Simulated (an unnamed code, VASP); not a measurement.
# TiO2: VASP beside the unnamed code, part 2 of 3

Aim: how closely do two programs agree when they are given the same cell, functional and k mesh? The cell is taken from a series of runs on this material, whose earlier steps may have relaxed, scaled, displaced or heated it; both programs get it as it stands.

VASP 6.6.1 and the unnamed code.

So far: The structure; VASP: zone-centre phonons, PBE, pair 1.

### 3. The unnamed code: zone-centre phonons, PBE, pair 1

Level of this step: the unnamed code beside VASP: Kohn-Sham DFT, plane waves, PBE (unnamed code).

The unnamed code runs on its PAW soft_1 files.

The same cell, functional and mesh now go to the unnamed code, which takes its cutoff from its data sets.

Contents of input.yaml:

```yaml
crystal:
  lattice:
    - [2.8816503617, 0.0, 0.0]
    - [-1.4408251808, 2.4456707697, 0.0]
    - [0.0, 0.0, 28.7]
  atoms:
    - { symbol: Ti, position: [0.3330884994, 0.6661769987, 0.3484320557] }
    - { symbol: O, position: [0.6667890836, 0.3335781673, 0.3878195782] }
    - { symbol: O, position: [0.6667890836, 0.3335781673, 0.3090445333] }
  periodic: [true, true, false]
kpoints:
  mp_grid: { grid: [12, 12, 1] }
hamiltonian:
  xc: pbe
  pseudopotentials: { kind: paw, paw: { folder: soft_1 } }
scf:
  occupations: { method: fixed }
output:
  eigenvalues: true
phonons:
  method: dfpt
```

Command:

```sh
dft run input.yaml --threads 4 --pin off --max-ram 16384MiB --backend cpu --events-out ev --progress --plain --runs-dir out
```

Numbers of over 12 decimals in the logs are rounded to 6 here.

Output:

```text
Warning: crystal.symmetry: narrowed to the stabiliser of the run's FFT grids — unitary ops 4 → 2. A phonons.method: dfpt run fills in the rows of the dynamical matrix that it does not solve by its symmetry operations, which is exact only for operations that map its FFT grids onto themselves: filled in by any other, the frequencies could depend on the order in which like atoms are typed, or, by more than the grids' own error, on where the crystal sits among the grids' points. Excluded: 2 operations. The run can therefore solve more perturbations, solve them on more k-points, or both, and cost more. [rest of the remark cut]
Engine: dft, aarch64-unknown-linux-gnu
Pseudopotentials: kind: paw
Pseudopotential: Ti, paw, valence charge 12, recommended cutoff 420 eV (normal), soft_1/Ti.paw
Pseudopotential: O, paw, valence charge 6, recommended cutoff 420 eV (normal), soft_1/O.paw
Functional definition: PBE
  parameter kappa = 0.804
  parameter beta = 0.066725
  exchange = pbe_x(kappa = kappa, mu = beta*pi^2/3)
  correlation = pbe_c(beta = beta)
Crystal: 3 atoms, lattice volume = 202.265 Å³
Basis set: ecut = 420 eV, 3967 PW (Γ), exchange–correlation on 40×40×384 points (8 copies of the dense FFT grid, shifted against one another)
Bands: 16, of which v1, the nominal top of the filled ones, is band 12 counted from 1 (11 counted from 0)
Symmetry: 4 space group operations
k-points: 43 of 144 (irreducible under 2 space group operations, time reversal used)
Non-local potential: Ti, projectors of the file, l = 0: 3, l = 1: 2, l = 2: 3, l = 3: 1
Non-local potential: O, projectors of the file, l = 0: 2, l = 1: 2, l = 2: 1
PAW form: soft (Blöchl's): semilocal exchange-correlation on the pseudo side does not see the compensation charge
PAW one-centre angular grid: Ti, 590 points (default); XC on 64 Gauss nodes
PAW one-centre angular grid: O, 110 points (default); XC on 64 Gauss nodes
Initial density: superposition of atomic densities (neutral atoms: chi_scale 0, normalization atom)
Initial wavefunctions: pseudopotential atomic-orbital guess
Functional: x = pbe(κ = 0.804, μ = 0.219515), c = pbe(β = 0.066725)
SCF iter   1: F=—  HF=-3641.002644 eV  |F-HF|=—  |Δ(HF+E_count)|=         —  Δρ=9.17e-2  dr2=1.89e1  ethr=3.10e-3  ⟨swp⟩=7.4  Hψ=4325  notcnv=0  defer=49
preconditioner: auto → none  [insulator: Δε(μ)=4.595 eV  Ē_g=12.725 eV  n_scr=16 (ndim 8)  ℏωp=10.4 eV  f_vac=0.796  ε∞_Penn≈1.7]
SCF iter   2: F=—  HF=-3651.643375 eV  |F-HF|=—  |Δ(HF+E_count)|=    1.06e1  Δρ=2.73e-1  dr2=1.95e2  ethr=3.10e-3  ⟨swp⟩=6.6  Hψ=3246  notcnv=0  defer=71  recentre
SCF iter   3: F=—  HF=-3638.481183 eV  |F-HF|=—  |Δ(HF+E_count)|=    1.32e1  Δρ=5.59e-2  dr2=7.93e0  ethr=3.10e-3  ⟨swp⟩=5.5  Hψ=2856  notcnv=0  defer=49
SCF iter   4: F=—  HF=-3637.130752 eV  |F-HF|=—  |Δ(HF+E_count)|=    1.35e0  Δρ=2.03e-2  dr2=9.94e-1  ethr=3.10e-3  ⟨swp⟩=3.6  Hψ=2026  notcnv=0  defer=47
SCF iter   5: F=—  HF=-3637.069498 eV  |F-HF|=—  |Δ(HF+E_count)|=   6.13e-2  Δρ=1.64e-2  dr2=6.91e-1  ethr=3.10e-3  ⟨swp⟩=3.4  Hψ=1653  notcnv=0  defer=56
SCF iter   6: F=—  HF=-3637.010274 eV  |F-HF|=—  |Δ(HF+E_count)|=   5.92e-2  Δρ=1.17e-2  dr2=3.87e-1  ethr=2.88e-3  ⟨swp⟩=3.0  Hψ=1415  notcnv=0  defer=66
SCF iter   7: F=—  HF=-3636.966271 eV  |F-HF|=—  |Δ(HF+E_count)|=   4.40e-2  Δρ=7.32e-3  dr2=1.48e-1  ethr=1.61e-3  ⟨swp⟩=2.3  Hψ=974  notcnv=0  defer=47
SCF iter   8: F=—  HF=-3636.951858 eV  |F-HF|=—  |Δ(HF+E_count)|=   1.44e-2  Δρ=1.02e-3  dr2=2.38e-3  ethr=6.17e-4  ⟨swp⟩=2.5  Hψ=1251  notcnv=0  defer=56
SCF iter   9: F=—  HF=-3636.952413 eV  |F-HF|=—  |Δ(HF+E_count)|=   5.54e-4  Δρ=9.20e-4  dr2=2.57e-3  ethr=9.94e-6  ⟨swp⟩=4.0  Hψ=1511  notcnv=0  defer=85
SCF iter  10: F=—  HF=-3636.952054 eV  |F-HF|=—  |Δ(HF+E_count)|=   3.59e-4  Δρ=3.23e-4  dr2=1.71e-4  ethr=9.94e-6  ⟨swp⟩=2.4  Hψ=1004  notcnv=0  defer=86
SCF iter  11: F=—  HF=-3636.952016 eV  |F-HF|=—  |Δ(HF+E_count)|=   3.77e-5  Δρ=1.18e-4  dr2=2.53e-5  ethr=7.12e-7  ⟨swp⟩=3.1  Hψ=1433  notcnv=0  defer=83
SCF iter  12: F=—  HF=-3636.952013 eV  |F-HF|=—  |Δ(HF+E_count)|=   2.85e-6  Δρ=2.40e-5  dr2=6.36e-7  ethr=1.05e-7  ⟨swp⟩=3.0  Hψ=1376  notcnv=0  defer=84
SCF iter  13: F=—  HF=-3636.952090 eV  |F-HF|=—  |Δ(HF+E_count)|=   7.68e-5  Δρ=3.31e-6  dr2=3.61e-8  ethr=2.65e-9  ⟨swp⟩=3.7  Hψ=1566  notcnv=0  defer=73
SCF iter  14: F=—  HF=-3636.952090 eV  |F-HF|=—  |Δ(HF+E_count)|=   1.64e-9  Δρ=1.39e-6  dr2=3.43e-9  ethr=1.51e-10  ⟨swp⟩=3.8  Hψ=1494  notcnv=0  defer=73
SCF iter  15: F=—  HF=-3636.952090 eV  |F-HF|=—  |Δ(HF+E_count)|=   1.71e-9  Δρ=6.94e-7  dr2=1.10e-9  ethr=1.43e-11  ⟨swp⟩=3.1  Hψ=1377  notcnv=0  defer=73
SCF iter  16: F=-3636.952090 eV  HF=-3636.952090 eV  |F-HF|=1.18e-11  |Δ(HF+E_count)|=  3.87e-11  Δρ=4.93e-8  dr2=2.38e-12  ethr=1.00e-12  ⟨swp⟩=15.3  Hψ=7018  notcnv=0
SCF 1 converged in 16 iterations: F = -3636.952090 eV  dr2 = 2.38e-12
  greatest PAW one-centre occupation: 0.999 electrons in one spin orbital (limit 2), on the Ti atom at site 0 (counted from 0), in its partial waves of l = 0
DFPT response loops at Γ: preconditioner auto → none (the input reference at scf.mixing.eps_inf says where Resta's filter doesn't serve); β = 0.50; Broyden in place of MSR1
SCF converged after 16 iterations
Free energy (F): -3636.952090 eV
Harris-Foulkes:  -3636.952090 eV  (|F-HF|=1.18e-11)
Internal energy: -3636.952090 eV  (E = F + TS)
E sigma→0 (E₀):  -3636.952090 eV
Fermi energy:    -8.615934 eV
--- Per-component energies (eV) ---
  E_band       = -613.198995
  E_kinetic    = 616.290349
  E_local      = -46755.873890  (includes V_loc(G=0)·N_el)
  E_nonlocal   = 162.641934
  E_hartree    = 22974.720185
  E_xc         = -260.093938
  E_vxc        = -329.130901  (∫ρ·V_xc dr)
  E_paw        = -1364.987453  (= ΣΔE_a)
  E_vpaw       = -256.568322  (= ΣTr[D̂ρ^β])
  E_aug_tail   = 0.001444  (compensation charges beyond the density's cutoff)
  E_ewald      = 20990.349281
  E_smearing   = -0.000000  (= −TS)
  E_closure    = -0.000000  (closes the sum)
  Σ components = -3636.952090   (vs F -3636.952090, Δ=0.00e0)
--- Band table (eV; the first three rows and the last of 43) ---
  k-point 0: bands = [... 8 lower, -11.3601, -10.1333, -10.0892, -8.8757, -5.3940, -4.3168, -4.2724, -4.1881]
  k-point 1: bands = [... 8 lower, -11.4345, -10.2807, -10.2498, -8.7739, -5.6169, -4.3453, -4.2555, -4.1379]
  k-point 2: bands = [... 8 lower, -11.1842, -10.6905, -10.5431, -8.6560, -6.1456, -4.4137, -4.2981, -3.9669]
  k-point 42: bands = [... 8 lower, -11.5639, -10.7915, -10.5313, -8.8600, -7.3210, -4.9424, -3.8012, -3.6713]
--- Phonons (Γ-DFPT): 9 representative perturbations + reference, on 43 of 144 k-points (Σ response iterations 44) ---
  ASR residual: 8.330e-5 → 0.000e0 eV/Å²; symmetrization residual: 4.049e-6 eV/Å²
  The last average, over the group as it would stand without the narrowing to the FFT grids, took up to 1.896e-6 eV/Å² of the zone centre's force constants
  ASR residual per site (eV/Å²): 7.39e-5 3.96e-5 8.33e-5
  Γ frequencies (cm⁻¹): -284.29 -277.49 0.00 0.00 0.00 418.47 421.57 621.81 720.39
  non-analytic LO–TO correction: not included (Born effective charges unavailable; polar crystals: no LO–TO splitting at Γ)
```

Elapsed: 66 s, on 4 threads of Arm Neoverse N1, shared host; peak memory 0.84 GiB.

### 4. Differences

Known differences besides the potentials themselves: fixed occupations in the unnamed code, narrow Gaussian smearing in VASP; the unnamed code cuts the interaction across the vacuum, VASP repeats the sheet with a dipole correction (LDIPOL); the cutoff is 420 eV in the unnamed code and 600 eV in VASP. Total energies have different zeros and are not compared.

Compared:

```tsv
quantity	unnamed code	VASP	difference
frequency 3 of the sorted lists (cm⁻¹)	0.0	-275.3	+275.3
```

That frequency is where the two lists differ most. Here are all the zone-centre modes by rising frequency (cm⁻¹; imaginary ones negative). Three are rigid translations and should lie at zero:

```tsv
program	modes
unnamed code	-284.3, -277.5, 0.0, 0.0, 0.0, 418.5, 421.6, 621.8, 720.4
VASP	-394.1, -279.4, -275.3, -0.3, -0.2, 423.8, 427.7, 662.6, 721.4
```

Not compared: the zone-centre modes one by one (VASP has an acoustic mode far from zero). Where the cell holds vacuum, a pressure given here is an average over it and none of the material.

### 5. VASP: zone-centre phonons, PBE, pair 2

Second derivatives magnify differences that forces hide, and they need a tight electronic threshold.

Contents of INCAR:

```
SYSTEM = TiO2
PREC = Accurate
ENCUT = 600
EDIFF = 1E-08
NELM = 120
ISMEAR = 0
SIGMA = 0.01
LREAL = .FALSE.
ALGO = Normal
GGA = PE
NBANDS = 18
LASPH = .TRUE.
LORBIT = 11
LWAVE = .FALSE.
LCHARG = .FALSE.
ISIF = 2
LDIPOL = .TRUE.
IDIPOL = 3
DIPOL = 0.5 0.5 0.348
LVHAR = .TRUE.
IBRION = 8
GGA_COMPAT = .FALSE.
EFERMI = MIDGAP
NELMDL = -8
KPAR = 2
```

Contents of POSCAR:

```
TiO2
1.0
    2.8528338580      0.0000000000      0.0000000000
   -1.4264169290      2.4955824180      0.0000000000
    0.0000000000      0.0000000000     28.7000000000
Ti O
1 2
Direct
    0.3333368262      0.6666736523      0.3484320557
    0.6666649202      0.3333298405      0.3877478160
    0.6666649202      0.3333298405      0.3091162954
```

Contents of KPOINTS:

```
Automatic mesh
0
Gamma
12 12 1
0 0 0
```

Potentials, in the order of the species: Ti_sv and O (PBE family, release 64).

Command:

```sh
mpirun -np 2 vasp_std
```

Output:

```text
[... set-up lines as in an earlier step ...]
 entering main loop
       N       E                     dE             d eps       ncg     rms          rms(c)
DAV:   1     0.240840695962E+03    0.24084E+03   -0.12479E+04  1892   0.119E+03
DAV:   2     0.393761159101E+01   -0.23690E+03   -0.22930E+03  2136   0.307E+02
DAV:   3    -0.317250359153E+02   -0.35663E+02   -0.35505E+02  2338   0.123E+02
DAV:   4    -0.331824110377E+02   -0.14574E+01   -0.14554E+01  2228   0.237E+01
[...]
DAV:  28    -0.251368286284E+02   -0.15759E-06   -0.41676E-09  1248   0.555E-04    0.104E-04
DAV:  29    -0.251368286788E+02   -0.50369E-07   -0.50350E-10  1030   0.262E-04    0.507E-05
DAV:  30    -0.251368286842E+02   -0.54160E-08    0.91537E-11  1008   0.103E-04
   1 F= -.25136829E+02 E0= -.25136829E+02  d E =0.000000E+00
 Linear response reoptimize wavefunctions to high precision
DAV:   1    -0.251368286949E+02   -0.10773E-07   -0.21448E-10  1094   0.201E-04
DAV:   2    -0.251368286949E+02    0.83674E-10    0.16997E-10  1014   0.514E-05
 Linear response DOF=           6
 Linear response progress:
[...]
RMM:  17    -0.357652872770E+00    0.11583E-07    0.80620E-08  3936   0.934E-05    0.604E-06
RMM:  18    -0.357652862025E+00    0.10745E-07   -0.18143E-08  3684   0.595E-05    0.376E-06
RMM:  19    -0.357652861115E+00    0.90990E-09    0.41532E-09  3926   0.339E-05    0.328E-06
 first order change of Fermi-energy  -0.49179E+00
 force on displaced ion       2 direction 2 :   0.000  -0.636   0.168
 Linear response progress:
  Degree of freedom:   6/  6
       N       E                     dE             d eps       ncg     rms          rms(c)
RMM:   1    -0.451156253580E+00   -0.45116E+00   -0.40525E-02  3431   0.508E+00
RMM:   2    -0.398206076990E+00    0.52950E-01   -0.24697E-02  2996   0.116E+00    0.451E-01
RMM:   3    -0.400668968277E+00   -0.24629E-02   -0.16144E-02  2921   0.754E-01    0.488E-01
RMM:   4    -0.396808314062E+00    0.38607E-02   -0.53142E-03  2952   0.467E-01    0.127E-01
[...]
RMM:  20    -0.398001842720E+00    0.30136E-06    0.83567E-08  3702   0.923E-05    0.375E-06
RMM:  21    -0.398001762678E+00    0.80042E-07    0.87295E-08  3779   0.546E-05    0.240E-06
RMM:  22    -0.398001769567E+00   -0.68892E-08    0.14672E-08  3783   0.323E-05    0.212E-06
 first order change of Fermi-energy  -0.20199E+01
 force on displaced ion       2 direction 3 :  -0.000   0.267 -12.657
 Linear response finished
```

Parts of OUTCAR (step 5):

```text
  Total        0.9325585      0.4778500      0.0804775      0.0000000      0.0000000      0.0000000
  in kB        7.3123402      3.7468982      0.6310370      0.0000000      0.0000000      0.0000000
  external PRESSURE =       3.8967585 kB  Pullay stress =       0.0000000 kB

 POSITION                                       TOTAL-FORCE (eV/Angst)
 -----------------------------------------------------------------------------------
      0.00000      1.66374     10.00000        -0.000000      0.005091      0.000000
      1.42642      0.83185     11.12836         0.000000     -0.002545      0.071769
      1.42642      0.83185      8.87164         0.000000     -0.002545     -0.071769
 -----------------------------------------------------------------------------------
    total drift:                                0.000000     -0.000013      0.000042

[... 1 part as in an earlier step ...]

[... 1 further part left out ...]
```

### 6. The unnamed code: zone-centre phonons, PBE, pair 2

The same cell, functional and mesh now go to the unnamed code, which takes its cutoff from its data sets.

The cell is taken from a series of runs on this material, whose earlier steps may have relaxed, scaled, displaced or heated it; both programs get it as it stands.

input.yaml, the sections that differ from step 3:

```yaml
crystal:
  lattice:
    - [2.852833858, 0.0, 0.0]
    - [-1.426416929, 2.495582418, 0.0]
    - [0.0, 0.0, 28.7]
  atoms:
    - { symbol: Ti, position: [0.3333368262, 0.6666736523, 0.3484320557] }
    - { symbol: O, position: [0.6666649202, 0.3333298405, 0.387747816] }
    - { symbol: O, position: [0.6666649202, 0.3333298405, 0.3091162954] }
  periodic: [true, true, false]
# kpoints, hamiltonian, scf, output, phonons: as in step 3
```

Command:

```sh
dft run input.yaml --threads 4 --pin off --max-ram 16384MiB --backend cpu --events-out ev --progress --plain --runs-dir out
```

Output:

```text
[...]
Crystal: 3 atoms, lattice volume = 204.329 Å³
Basis set: ecut = 420 eV, 4007 PW (Γ), exchange–correlation on 40×40×384 points (8 copies of the dense FFT grid, shifted against one another)
Bands: 16, of which v1, the nominal top of the filled ones, is band 12 counted from 1 (11 counted from 0)
Symmetry: 4 space group operations
[...]
k-point 2: bands = [... 8 lower, -11.0780, -10.6863, -10.4660, -8.6236, -6.1545, -4.3767, -4.3488, -4.0741]
  k-point 42: bands = [... 8 lower, -11.5589, -10.7616, -10.5802, -8.7839, -7.3353, -4.9095, -3.8663, -3.7837]
[...]
ASR residual: 2.448e-4 → 0.000e0 eV/Å²; symmetrization residual: 6.599e-6 eV/Å²
[...]
ASR residual per site (eV/Å²): 2.18e-4 1.99e-4 2.45e-4
  Γ frequencies (cm⁻¹): -292.29 -289.57 0.00 0.00 0.00 411.79 413.68 612.48 719.12
[...]
[key lines of the parts left out:]
SCF converged after 16 iterations
Free energy (F): -3636.964112 eV
Fermi energy:    -8.576976 eV
```

Elapsed: 72 s, on 4 threads of Arm Neoverse N1, shared host; peak memory 0.83 GiB.

### 7. Differences

The two programs side by side:

```tsv
quantity	unnamed code	VASP	difference
frequency 3 of the sorted lists (cm⁻¹)	0.0	-287.4	+287.4
```

That frequency is where the two lists differ most. Here are all the zone-centre modes by rising frequency (cm⁻¹; imaginary ones negative). Three are rigid translations and should lie at zero:

```tsv
program	modes
unnamed code	-292.3, -289.6, 0.0, 0.0, 0.0, 411.8, 413.7, 612.5, 719.1
VASP	-393.9, -289.5, -287.4, -0.3, -0.1, 417.1, 419.6, 655.4, 720.2
```

Not compared: the zone-centre modes one by one (VASP has an acoustic mode far from zero). Where the cell holds vacuum, a pressure given here is an average over it and none of the material.

### Going back: the dipole correction in a response run

The input of VASP's phonon run in step 5 combines linear response (IBRION = 8) with the dipole correction (LDIPOL). VASP doesn't warn of that, but in this version the combination can spoil the modes that move atoms along the normal. The modes show it: a free slab can be moved in any direction at no cost, so three of them must be zero, yet only two lie within 10 cm⁻¹ of zero.

The rerun leaves the dipole correction out. Changes to INCAR:

```diff
-LDIPOL = .TRUE.
-IDIPOL = 3
-DIPOL = 0.5 0.5 0.348
-LVHAR = .TRUE.
-KPAR = 2
+KPAR = 8
```

KPAR shares the k points among the ranks. The runs of the test:

| run | LDIPOL |
| --- | --- |
| first run | on |
| rerun | off |
| finite displacements | on |

The modes in cm⁻¹, with imaginary ones negative and each column sorted, so that a row need not be the same vibration throughout:

| no. | first run | rerun | finite displacements | unnamed code, unchanged |
| --- | --- | --- | --- | --- |
| 1 | -393.9 | -289.6 | -289.6 | -292.3 |
| 2 | -289.5 | -287.7 | -287.0 | -289.6 |
| 3 | -287.4 | -0.2 | -0.1 | 0.0 |
| 4 | -0.3 | -0.1 | -0.1 | 0.0 |
| 5 | -0.1 | -0.1 | 0.0 | 0.0 |
| 6 | 417.1 | 417.1 | 417.5 | 411.8 |
| 7 | 419.6 | 419.5 | 419.6 | 413.7 |
| 8 | 655.4 | 611.3 | 613.7 | 612.5 |
| 9 | 720.2 | 719.4 | 719.3 | 719.1 |

Finite displacements (IBRION = 6) are an independent check, and do work with the dipole correction. Row by row, the rerun and that check differ by at most 2.5 cm⁻¹. The first run was on 2 MPI ranks of AMD EPYC 9R14 (Zen 4), shared host. The new runs used another build of VASP 6.6.1, on 8 MPI ranks of AMD EPYC (Zen 4) in a virtual machine, shared host.

Other runs of this study shared this setting, and were rerun too (modes are numbered from the lowest):

| run | quantity | first | rerun |
| --- | --- | --- | --- |
| PBE phonon run, first cell vector 2.882 Å | mode 1 (cm⁻¹) | -394.1 | -280.6 |
|  | mode 3 (cm⁻¹) | -275.3 | -0.2 |

Row by row, the first run and the rerun differ most at no. 1 (-393.9 against -289.6 cm⁻¹), no. 3 (-287.4 against -0.2 cm⁻¹) and no. 8 (655.4 against 611.3 cm⁻¹). Row by row, the rerun and the unnamed code differ by at most 5.9 cm⁻¹. The new values replace the first ones. The other numbers above are still those of the first settings.

(Part 2 of 3 ends here.)

[Lines on the potential files, build, host, timing and source positions are cut from VASP's logs without a mark.]

[Logs are printed without paths, hosts, clocks, repeated set-up lines and the standing remarks that a program may print on its own settings, such as how far it seeks lower states.]

[Hosts, paths, dates, database ids (printed as entryN), source tags and the programs' standing remarks are cut or masked in the printed files.]

[VASP runs that did not converge can be left out without a line of their own.]
